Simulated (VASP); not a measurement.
The system is PmTe.

```xyz
2
Lattice="3.7629 0.0000 0.0000 0.0000 3.7629 0.0000 0.0000 0.0000 3.7629" Properties=species:S:1:pos:R:3 pbc="T T T"
Pm    0.0000    0.0000    0.0000
Te    1.8815    1.8815    1.8815
```

The cell comes from a database or a generator and needn't be the stable form of this composition.

Base run:

| Quantity | Value |
| --- | --- |
| Program | VASP 6.6.1 |
| Functional | LDA |
| Potentials or basis | VASP PAW PBE potentials, release 64 (Pm, Te) |
| Cutoff | 520 eV |
| k mesh | 5 × 5 × 5 |
| Occupations | gaussian, width 0.05 eV |
| Spin | collinear spin, random start |
| Starting moments | [-3.06, 0.0] μB |
| Hubbard terms | Pm f U = 2 eV |

Its results: pressure 3.3 GPa; net moment -4.87 μB per cell; site moments Pm -4.57; Te +0.06 μB.

Problem. After a change of settings the same cell gave: pressure 3.9 GPa; net moment -4.87 μB per cell; site moments Pm -4.58; Te +0.05 μB. Which change was it?
A. spin from collinear spin, random start to collinear spin, ferromagnetic start; further incar settings from ALGO = Normal; EDIFF = 1e-06 to ALGO = Normal; EDIFF = 1e-06; NBANDS = 22
B. hubbard terms from Pm f U = 2 eV to Pm f U = 3 eV
C. spin from collinear spin, random start to collinear spin, ferromagnetic start; fixed moment from none to 1 μB

Solution. B.

Caveats: the magnetic or orbital state may not be the lowest; the PAW data sets were made with another functional, which shifts forces and pressure a little.

Timing: 4 timed runs behind this (LDA+U single point; inputs of 2 atoms) took 27 to 53 s of wall time each, on one MPI rank of Intel Xeon Platinum 8375C (Ice Lake). Launch command: `mpirun -np 1 vasp_std > vasp.out`. The hosts were shared with other jobs.

Checking the settings:

The output of one of the VASP runs behind these results (PmTe, LDA+U, 5×5×5 mesh) holds a warning:

```
Your highest band is occupied at some k-points! Unless you are
performing a calculation for an insulator or semiconductor, without
unoccupied bands, you have included TOO FEW BANDS!! Please increase
the parameter NBANDS in file INCAR to ensure that the highest band
is unoccupied at all k-points. It is always recommended to include
a few unoccupied bands to accelerate the convergence of
molecular-dynamics runs (even for insulators or semiconductors),
since the presence of unoccupied bands improves wavefunction
prediction and helps to suppress 'band-crossings'.
```

With 15 bands the highest one wasn't always empty. A run without an empty band can't tell whether further states should be occupied, and if they should, its results are off.

The run was repeated with this line in the INCAR, and nothing else changed:

```
NBANDS = 21
```

The warning no longer appears.

|  | first run | second run |
| --- | --- | --- |
| pressure (GPa) | 3.94 | 3.78 |
| size of the cell's net moment (μB) | 4.87 | 4.87 |

Here the values hardly move, which could only be known by checking.

Both runs used VASP 6.6.1, the later one in a build with local bug fixes. The second took 32 s on one core of an Intel Xeon Platinum 8375C, on a shared host.
